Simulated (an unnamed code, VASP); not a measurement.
# ZrSe2: VASP beside the unnamed code, part 2 of 2

Aim: how closely do two programs agree when they are given the same cell, functional and k mesh? The cell is taken from a series of runs on this material, whose earlier steps may have relaxed, scaled, displaced or heated it; both programs get it as it stands.

VASP 6.6.1 and the unnamed code.

So far: The structure; the unnamed code: dielectric response, PBE.

**3. VASP: dielectric response, PBE**

Level of this step: PBE; plane waves and PAW (Zr_sv, Se) (VASP).

The same cell, functional and mesh now go to VASP, with its own data sets.

Lines of VASP's logs that name or quote its potential files are left out.

Input file INCAR:

```
SYSTEM = ZrSe2
PREC = Accurate
ENCUT = 400
EDIFF = 1E-08
NELM = 120
ISMEAR = 0
SIGMA = 0.01
LREAL = .FALSE.
ALGO = Normal
GGA = PE
NBANDS = 18
LASPH = .TRUE.
LORBIT = 11
LWAVE = .FALSE.
LCHARG = .FALSE.
ISIF = 2
LEPSILON = .TRUE.
GGA_COMPAT = .FALSE.
EFERMI = MIDGAP
KPAR = 2
```

Input file POSCAR:

```
ZrSe2
1.0
    3.7660000000      0.0000000000      0.0000000000
   -1.8830000000      3.2614520000      0.0000000000
    0.0000000000      0.0000000000      6.1500000000
Zr Se
1 2
Direct
    0.0000000000      0.0000000000      0.0000000000
    0.6666666667      0.3333333333      0.7419461872
    0.3333333333      0.6666666667      0.2580538128
```

Input file KPOINTS:

```
Automatic mesh
0
Gamma
6 6 4
0 0 0
```

PAW data sets: Zr_sv and Se (PBE family, release 64).

On the command line:

```bash
> mpirun -np 2 vasp_std
```

Numbers of over 12 decimals in the logs are rounded to 6 here.

The program printed:

```text
[banner, memory and clock lines left out]
running    2 mpi-ranks, on    1 nodes
 distrk:  each k-point on    1 cores,    2 groups
 distr:  one band on    1 cores,    1 groups

 POSCAR found type information on POSCAR ZrSe
 POSCAR found :  2 types and       3 ions
 LDA part: xc-table for (Slater+PW92), standard interpolation
 POSCAR, INCAR and KPOINTS ok, starting setup
 FFT: planning ... GRIDC
 FFT: planning ... GRID_SOFT
 FFT: planning ... GRID
 WAVECAR not read
 entering main loop
       N       E                     dE             d eps       ncg     rms          rms(c)
DAV:   1     0.142360449944E+03    0.14236E+03   -0.10136E+04   864   0.992E+02
DAV:   2    -0.129052460015E+02   -0.15527E+03   -0.15219E+03  1130   0.252E+02
DAV:   3    -0.209473836022E+02   -0.80421E+01   -0.80069E+01  1404   0.523E+01
DAV:   4    -0.211312829804E+02   -0.18390E+00   -0.18372E+00  1174   0.687E+00
DAV:   5    -0.211365360022E+02   -0.52530E-02   -0.52517E-02  1312   0.894E-01    0.131E+01
DAV:   6    -0.196038092326E+02    0.15327E+01   -0.54322E+00   992   0.128E+01    0.529E+00
DAV:   7    -0.195435840060E+02    0.60225E-01   -0.44703E-01  1078   0.369E+00    0.263E+00
DAV:   8    -0.195418766839E+02    0.17073E-02   -0.93848E-02  1086   0.182E+00    0.501E-01
DAV:   9    -0.195429108422E+02   -0.10342E-02   -0.10659E-02  1014   0.722E-01    0.239E-01
DAV:  10    -0.195431940421E+02   -0.28320E-03   -0.88468E-04  1262   0.229E-01    0.932E-02
DAV:  11    -0.195431704928E+02    0.23549E-04   -0.30552E-05  1050   0.376E-02    0.259E-02
DAV:  12    -0.195431819050E+02   -0.11412E-04   -0.24786E-05   962   0.315E-02    0.829E-03
DAV:  13    -0.195431827346E+02   -0.82960E-06   -0.12262E-06  1192   0.656E-03    0.348E-03
DAV:  14    -0.195431828227E+02   -0.88045E-07   -0.71212E-07   948   0.454E-03    0.607E-04
DAV:  15    -0.195431827995E+02    0.23137E-07   -0.33722E-08  1204   0.111E-03    0.476E-04
DAV:  16    -0.195431828361E+02   -0.36626E-07   -0.31426E-09   604   0.366E-04    0.967E-05
DAV:  17    -0.195431828422E+02   -0.60581E-08   -0.56037E-10   562   0.153E-04
   1 F= -.19543183E+02 E0= -.19543183E+02  d E =-.362603E-45
 Linear response reoptimize wavefunctions to high precision
DAV:   1    -0.195431828434E+02   -0.12412E-08   -0.10879E-10   598   0.647E-05
DAV:   2    -0.195431828435E+02   -0.56161E-10   -0.31885E-11   538   0.291E-05
 Linear response G [H, r] |phi>, progress :
  Direction:   1
       N       E                     dE             d eps       ncg     rms
RMM:   1    -0.102044368589E+03   -0.10204E+03    0.71431E+02  1774   0.164E+02
RMM:   2    -0.984479658210E+02    0.35964E+01   -0.34109E+01  1608   0.299E+01
RMM:   4    -0.100348963363E+03   -0.34211E+00   -0.26056E+00  2086   0.479E+00
RMM:   5    -0.100425013205E+03   -0.76050E-01   -0.53679E-01  2106   0.205E+00
RMM:   6    -0.100438238690E+03   -0.13225E-01   -0.10037E-01  2142   0.915E-01
RMM:   7    -0.100441239461E+03   -0.30008E-02   -0.24543E-02  2158   0.376E-01
RMM:   8    -0.100441705156E+03   -0.46569E-03    0.33881E-03  2200   0.178E-01
RMM:   9    -0.100441767329E+03   -0.62173E-04   -0.26421E-03  2168   0.841E-02
RMM:  10    -0.100441820289E+03   -0.52960E-04    0.11468E-04  2181   0.440E-02
RMM:  11    -0.100441824051E+03   -0.37615E-05   -0.13758E-03  2190   0.228E-02
RMM:  12    -0.100441827555E+03   -0.35047E-05    0.33360E-04  2157   0.127E-02
RMM:  13    -0.100441828114E+03   -0.55918E-06   -0.21907E-04  2113   0.750E-03
RMM:  14    -0.100441828882E+03   -0.76745E-06    0.37361E-04  2072   0.494E-03
RMM:  15    -0.100441829430E+03   -0.54795E-06    0.30239E-06  2031   0.357E-03
RMM:  16    -0.100441829310E+03    0.11964E-06    0.23720E-04  1973   0.287E-03
RMM:  17    -0.100441829275E+03    0.35098E-07    0.37448E-05  1936   0.252E-03
RMM:  18    -0.100441829216E+03    0.58995E-07    0.14848E-04  1852   0.234E-03
RMM:  19    -0.100441829210E+03    0.62820E-08    0.10144E-04  1791   0.224E-03
RMM:  20    -0.100441829175E+03    0.34584E-07    0.15963E-04  1717   0.220E-03
RMM:  21    -0.100441829167E+03    0.79869E-08    0.62405E-05  1673   0.217E-03
 Linear response G [H, r] |phi>, progress :
  Direction:   2
       N       E                     dE             d eps       ncg     rms
RMM:   1    -0.101445186709E+03   -0.10145E+03    0.74341E+02  1797   0.166E+02
RMM:   2    -0.103133462933E+03   -0.16883E+01   -0.33073E+01  1649   0.297E+01
RMM:   3    -0.104956491191E+03   -0.18230E+01   -0.12157E+01  2100   0.105E+01
RMM:   4    -0.105373821512E+03   -0.41733E+00   -0.29556E+00  2163   0.493E+00
RMM:   5    -0.105449597996E+03   -0.75776E-01   -0.59245E-01  2149   0.213E+00
RMM:   6    -0.105464757506E+03   -0.15160E-01   -0.12696E-01  2191   0.952E-01
RMM:   7    -0.105467601386E+03   -0.28439E-02   -0.50887E-02  2214   0.401E-01
RMM:   8    -0.105468154123E+03   -0.55274E-03   -0.52796E-02  2247   0.188E-01
RMM:   9    -0.105468250583E+03   -0.96460E-04   -0.88228E-03  2244   0.886E-02
[...]
Direction:   2
       N       E                     dE             d eps       ncg     rms          rms(c)
RMM:   1    -0.488634526058E+01   -0.48863E+01   -0.35272E+01  1989   0.657E+00
RMM:   2    -0.563297899065E+01   -0.74663E+00   -0.31394E-01  1726   0.176E+00
RMM:   3    -0.567915874921E+01   -0.46180E-01   -0.27208E-01  1976   0.736E-01
[...]
dielectric tensor                  component  3 :     0.923    -1.060    12.153
 Linear response to external field, progress :
  Direction:   1
       N       E                     dE             d eps       ncg     rms          rms(c)
RMM:   1    -0.439484038358E+01   -0.43948E+01   -0.31516E+01  3847   0.639E+00
RMM:   2    -0.505121344727E+01   -0.65637E+00   -0.29014E-01  3284   0.168E+00    0.258E+00
RMM:   3    -0.494439812194E+01    0.10682E+00   -0.40879E-01  3348   0.228E+00    0.140E+00
RMM:   4    -0.506493977734E+01   -0.12054E+00   -0.25029E-01  3336   0.209E+00    0.365E-01
RMM:   5    -0.513523507673E+01   -0.70295E-01   -0.39018E-02  3513   0.696E-01    0.797E-02
RMM:   6    -0.514026872665E+01   -0.50336E-02   -0.29292E-02  3705   0.276E-01    0.380E-02
RMM:   7    -0.514459563420E+01   -0.43269E-02   -0.17602E-02  3859   0.136E-01    0.173E-02
RMM:   8    -0.514509292407E+01   -0.49729E-03   -0.11088E-02  3887   0.703E-02    0.732E-03
RMM:   9    -0.514526456815E+01   -0.17164E-03   -0.71511E-03  4085   0.363E-02    0.261E-03
RMM:  10    -0.514533495340E+01   -0.70385E-04   -0.42278E-03  4135   0.186E-02    0.258E-03
RMM:  11    -0.514531526365E+01    0.19690E-04   -0.27184E-03  3952   0.112E-02    0.502E-04
RMM:  12    -0.514531506814E+01    0.19551E-06   -0.16571E-03  4196   0.611E-03    0.254E-04
RMM:  13    -0.514532681236E+01   -0.11744E-04   -0.10641E-03  4167   0.331E-03    0.995E-05
RMM:  14    -0.514533023775E+01   -0.34254E-05   -0.65821E-04  4108   0.196E-03    0.751E-05
RMM:  15    -0.514534265239E+01   -0.12415E-04   -0.43545E-04  3948   0.127E-03    0.159E-04
RMM:  16    -0.514533304174E+01    0.96107E-05   -0.26819E-04  3794   0.934E-04    0.182E-04
RMM:  17    -0.514534304231E+01   -0.10001E-04   -0.18218E-04  3776   0.642E-04    0.786E-06
 change of polarisation eV/A/(eV/A) component  1 :     9.761    -2.637     0.560
 dielectric tensor                  component  1 :    24.384    -6.317     1.342
 Linear response to external field, progress :
  Direction:   2
       N       E                     dE             d eps       ncg     rms          rms(c)
RMM:   1    -0.439672607989E+01   -0.43967E+01   -0.31535E+01  3879   0.634E+00
RMM:   2    -0.505019997345E+01   -0.65347E+00   -0.28413E-01  3338   0.166E+00    0.258E+00
RMM:   3    -0.494469182074E+01    0.10551E+00   -0.41718E-01  3378   0.228E+00    0.140E+00
RMM:   4    -0.506587455420E+01   -0.12118E+00   -0.25749E-01  3385   0.210E+00    0.366E-01
RMM:   5    -0.513537725624E+01   -0.69503E-01   -0.39376E-02  3578   0.685E-01    0.783E-02
RMM:   6    -0.514029969578E+01   -0.49224E-02   -0.17336E-02  3818   0.277E-01    0.392E-02
RMM:   7    -0.514468326725E+01   -0.43836E-02   -0.10004E-02  3934   0.137E-01    0.171E-02
RMM:   8    -0.514509245341E+01   -0.40919E-03   -0.62003E-03  4092   0.683E-02    0.778E-03
RMM:   9    -0.514529212803E+01   -0.19967E-03   -0.41602E-03  4160   0.358E-02    0.232E-03
RMM:  10    -0.514528578660E+01    0.63414E-05   -0.23428E-03  4294   0.179E-02    0.258E-03
RMM:  11    -0.514533726705E+01   -0.51480E-04   -0.16532E-03  4087   0.104E-02    0.724E-04
RMM:  12    -0.514531398914E+01    0.23278E-04   -0.97027E-04  4287   0.574E-03    0.536E-04
RMM:  13    -0.514533510768E+01   -0.21119E-04   -0.69400E-04  4190   0.321E-03    0.116E-04
RMM:  14    -0.514533846490E+01   -0.33572E-05   -0.41589E-04  4248   0.189E-03    0.605E-05
RMM:  15    -0.514533684684E+01    0.16181E-05   -0.30009E-04  4263   0.112E-03    0.818E-05
RMM:  16    -0.514534780117E+01   -0.10954E-04   -0.18199E-04  3848   0.789E-04    0.107E-04
RMM:  17    -0.514534373187E+01    0.40693E-05   -0.13435E-04  3976   0.537E-04    0.372E-05
RMM:  18    -0.514534563648E+01   -0.19046E-05   -0.79991E-05  3601   0.378E-04    0.159E-05
RMM:  19    -0.514534690465E+01   -0.12682E-05   -0.61325E-05  3076   0.296E-04    0.909E-06
 change of polarisation eV/A/(eV/A) component  2 :    -2.637     9.761    -0.000
 dielectric tensor                  component  2 :    -6.317    24.384    -0.000
 Linear response to external field, progress :
  Direction:   3
       N       E                     dE             d eps       ncg     rms          rms(c)
RMM:   1    -0.200500642097E+01   -0.20050E+01   -0.11392E+01  1929   0.581E+00
RMM:   2    -0.232152004755E+01   -0.31651E+00   -0.10347E-01  1616   0.123E+00    0.296E+00
RMM:   3    -0.166562548523E+01    0.65589E+00   -0.92010E-01  1484   0.313E+00    0.915E-01
RMM:   4    -0.167176089496E+01   -0.61354E-02   -0.10887E-01  1569   0.113E+00    0.545E-01
RMM:   5    -0.171670239422E+01   -0.44941E-01   -0.27914E-02  1514   0.792E-01    0.154E-01
RMM:   6    -0.172146028548E+01   -0.47579E-02   -0.65592E-03  1755   0.239E-01    0.942E-02
RMM:   7    -0.172835087981E+01   -0.68906E-02   -0.18346E-03  1595   0.158E-01    0.372E-02
RMM:   8    -0.172873047352E+01   -0.37959E-03   -0.61322E-04  1779   0.641E-02    0.136E-02
RMM:   9    -0.172891313971E+01   -0.18267E-03   -0.10704E-03  1789   0.380E-02    0.466E-03
RMM:  10    -0.172891201887E+01    0.11208E-05    0.31373E-04  1912   0.173E-02    0.239E-03
RMM:  11    -0.172893719257E+01   -0.25174E-04   -0.20154E-04  1855   0.103E-02    0.102E-03
RMM:  12    -0.172891769703E+01    0.19496E-04   -0.94852E-05  1920   0.575E-03    0.561E-04
RMM:  13    -0.172890820901E+01    0.94880E-05    0.23039E-04  1926   0.328E-03    0.348E-04
RMM:  14    -0.172891067434E+01   -0.24653E-05   -0.14633E-05  1937   0.192E-03    0.200E-04
RMM:  15    -0.172890710037E+01    0.35740E-05    0.54678E-05  1908   0.122E-03    0.871E-05
RMM:  16    -0.172890540911E+01    0.16913E-05   -0.29644E-05  1828   0.731E-04    0.961E-05
RMM:  17    -0.172890748853E+01   -0.20794E-05   -0.77192E-06  1778   0.502E-04    0.527E-05
RMM:  18    -0.172890412579E+01    0.33627E-05    0.11633E-05  1792   0.369E-04    0.464E-05
RMM:  19    -0.172890556835E+01   -0.14426E-05   -0.44333E-06  1540   0.274E-04    0.229E-05
RMM:  20    -0.172890491599E+01    0.65236E-06    0.96272E-06  1235   0.211E-04    0.132E-05
RMM:  21    -0.172890396975E+01    0.94624E-06    0.10969E-05  1143   0.179E-04    0.147E-05
RMM:  22    -0.172890497626E+01   -0.10065E-05   -0.36558E-06  1105   0.161E-04    0.117E-05
RMM:  23    -0.172890369690E+01    0.12794E-05    0.12093E-05  1143   0.152E-04    0.354E-06
 change of polarisation eV/A/(eV/A) component  3 :     0.194    -0.366     3.213
 dielectric tensor                  component  3 :     0.464    -0.876     8.697
 Born effective charges drift removed
```

From OUTCAR (step 3):

```text
ion  position               nearest neighbor table
   1  0.000  0.000  0.000-   2 2.69   3 2.69   2 2.69   3 2.69   2 2.69   3 2.69
   2  0.667  0.333  0.742-   1 2.69   1 2.69   1 2.69
   3  0.333  0.667  0.258-   1 2.69   1 2.69   1 2.69

  LATTYP: Found a hexagonal cell.
 ALAT       =     3.7660000000
 C/A-ratio  =     1.6330323951

 Subroutine GETGRP returns: Found 12 space group operations
 (whereof 12 operations were pure point group operations)

The static configuration has the point symmetry D_3d.

 Found     24 irreducible k-points:

   k-points           NKPTS =     24   k-points in BZ     NKDIM =     24   number of bands    NBANDS=     18

   dimension x,y,z NGX =    28 NGY =   28 NGZ =   40
   dimension x,y,z NGXF=    56 NGYF=   56 NGZF=   80

   ENCUT  =  400.0 eV  29.40 Ry    5.42 a.u.   6.14  6.14 10.03*2*pi/ulx,y,z

   NELECT =      24.0000    total number of electrons

 k-points in reciprocal lattice and weights: Automatic mesh
   0.00000000  0.00000000  0.00000000       0.007
   0.16666667 -0.00000000  0.00000000       0.042
   0.33333333 -0.00000000  0.00000000       0.042
   0.50000000 -0.00000000  0.00000000       0.021
   0.16666667  0.16666667  0.00000000       0.042
   0.33333333  0.16666667  0.00000000       0.083
   0.33333333  0.33333333  0.00000000       0.014
   0.00000000  0.00000000  0.25000000       0.014
   0.16666667 -0.00000000  0.25000000       0.042
[...]
0.33333333  0.16666667  0.50000000       0.083
   0.33333333  0.33333333  0.50000000       0.014

 average (electrostatic) potential at core
       1 -79.9506       2 -53.1527       3 -53.1527

  Total        0.8446113      0.8446114      0.8831590     -0.0000000      0.0000000     -0.0000000
  in kB       17.9143490     17.9143526     18.7319535     -0.0000000      0.0000000     -0.0000000
  external PRESSURE =      18.1868850 kB  Pullay stress =       0.0000000 kB

  energy-cutoff  :      400.00
  volume of cell :       75.54
      direct lattice vectors                 reciprocal lattice vectors
     3.766000000  0.000000000  0.000000000     0.265533723  0.153305951  0.000000000
    -1.883000000  3.261452000  0.000000000     0.000000000  0.306611902  0.000000000
     0.000000000  0.000000000  6.150000000     0.000000000  0.000000000  0.162601626

 POSITION                                       TOTAL-FORCE (eV/Angst)
 -----------------------------------------------------------------------------------
      0.00000      0.00000      0.00000        -0.000000      0.000000     -0.000000
      1.88300      1.08715      4.56297        -0.000000      0.000000     -0.019059
     -0.00000      2.17430      1.58703         0.000000     -0.000000      0.019059
 -----------------------------------------------------------------------------------
    total drift:                                0.000000     -0.000000      0.000000

 MACROSCOPIC STATIC DIELECTRIC TENSOR (including local field effects in DFT)
 ------------------------------------------------------
          24.383695     0.000000     0.000000
          -0.000000    24.383700     0.000000
           0.000000     0.000000     8.697443
 ------------------------------------------------------

 PIEZOELECTRIC TENSOR (including local field effects)  for field in x, y, z        (C/m^2)
          XX          YY          ZZ          XY          YZ          ZX
  --------------------------------------------------------------------------------
  x     0.00000     0.00000     0.00000     0.00000     0.00000     0.00000
  y     0.00000     0.00000     0.00000     0.00000     0.00000     0.00000
  z     0.00000     0.00000     0.00000     0.00000     0.00000     0.00000

 BORN EFFECTIVE CHARGES (including local field effects) (in |e|, cummulative output)
 ---------------------------------------------------------------------------------
 ion    1
    1     9.93387     0.00000     0.00000
    2     0.00000     9.93387    -0.00000
    3    -0.00000     0.00000     2.23073
 ion    2
    1    -4.96693     0.00000     0.00000
    2     0.00000    -4.96693    -0.00000
    3     0.00000     0.00000    -1.11536
 ion    3
    1    -4.96693     0.00000     0.00000
    2     0.00000    -4.96693    -0.00000
    3     0.00000     0.00000    -1.11536
```

**4. Side by side**

Known differences besides the potentials themselves: fixed occupations in the unnamed code, narrow Gaussian smearing in VASP; VASP's response is taken on the typed mesh, the unnamed code refines its own for the field response alone; the data sets hold 44 valence electrons in the unnamed code (on its PAW soft_1 files) and 24 in VASP; the cutoff is 420 eV in the unnamed code and 400 eV in VASP. Total energies have different zeros and are not compared.

Both answers:

```tsv
quantity	unnamed code	VASP	difference
ε∞ xx	16.50	24.38	-32.33 %
ε∞ yy	16.50	24.38	-32.33 %
ε∞ zz	8.22	8.70	-5.50 %
Born charge of Zr1 (mean of the diagonal) (e)	5.72	7.37	-1.64
Born charge of Se2 (mean of the diagonal) (e)	-2.86	-3.68	+0.82
```

**5. What came out**

```
difference in ε∞ yy (dielectric response, PBE) : -32 %
```

The difference in ε∞ yy is -32 % (dielectric response, PBE), beyond the 5 % picked in this series as the mark of a large difference. The data sets hold unlike numbers of valence electrons (44 in the unnamed code and 24 in VASP), so part of the differences may come from the potentials. What causes the difference of the dielectric response, PBE pair stays open here. How closely two codes agree says nothing of how well the functional describes the real material.

**Correction: too coarse a k mesh for the dielectric tensor**

The dielectric tensor of VASP's dielectric run in step 3 comes from a 6×6×4 mesh. It converges far more slowly with the k mesh than the energy does, because the transitions with the least energy weigh most and often lie in a small part of the zone. VASP doesn't warn of that, so only denser meshes can show it.

The rerun has a denser mesh.

KPOINTS:

```
Automatic mesh
0
Gamma
24 24 16
0 0 0
```

VASP rounds the bands to 24 for these ranks. The runs of the test:

| run | k mesh | ε∞ xx | Born charge xx of the first Zr (e) | Born charge zz of the first Zr (e) | Born charge xx of the first Se (e) |
| --- | --- | --- | --- | --- | --- |
| first run | 6×6×4 | 24.384 | 9.934 | 2.231 | -4.967 |
| the same again | 6×6×4 | 24.384 | 9.934 | 2.231 | -4.967 |
| test | 9×9×6 | 18.941 | 8.134 | 2.081 | -4.067 |
| test | 12×12×8 | 17.324 | 7.725 | 2.058 | -3.863 |
| test | 18×18×12 | 16.654 | 7.597 | 2.053 | -3.799 |
| rerun | 24×24×16 | 16.591 | 7.589 | 2.053 | -3.794 |

The last two rows agree within 0.064 in ε∞ and 0.009 e, so these results are converged in this setting to about that. The first run was on 2 MPI ranks of Intel Xeon Platinum 8375C at 2.90GHz (Ice Lake), shared host. The new runs used another build of VASP 6.6.1, on 16 MPI ranks of AMD EPYC (Zen 4) in a virtual machine, shared host.

ε∞ xx goes from 24.384 to 16.591 (-32.0 %), the Born charge xx of the first Zr goes from 9.934 to 7.589 e (-23.6 %) and the Born charge zz of the first Zr goes from 2.231 to 2.053 e (-8.0 %). These values supersede the first ones. Other numbers and conclusions above still rest on the first settings, and may be off too.

Beside the unnamed code, whose run is unchanged and keeps its own mesh (differences are the unnamed code less VASP):

| quantity | unnamed code | VASP, first | VASP, rerun | difference, first | difference, rerun |
| --- | --- | --- | --- | --- | --- |
| ε∞ xx | 16.501 | 24.384 | 16.591 | -7.883 | -0.090 |
| ε∞ zz | 8.219 | 8.697 | 8.253 | -0.479 | -0.035 |
| mean Born charge of the first Zr (e) | 5.723 | 7.366 | 5.744 | -1.643 | -0.021 |
| mean Born charge of the first Se (e) | -2.862 | -3.683 | -2.872 | +0.822 | +0.010 |

The rerun lies closer to the unnamed code in every row, so VASP's set-up was at least part of the first difference there.

[Lines on the potential files, build, host, timing and source positions are cut from VASP's logs without a mark.]

[Logs are printed without paths, hosts, clocks, repeated set-up lines and the standing remarks that a program may print on its own settings, such as how far it seeks lower states.]

[Hosts, paths, dates, database ids (printed as entryN), source tags and the programs' standing remarks are cut or masked in the printed files.]

[VASP runs that did not converge can be left out without a line of their own.]
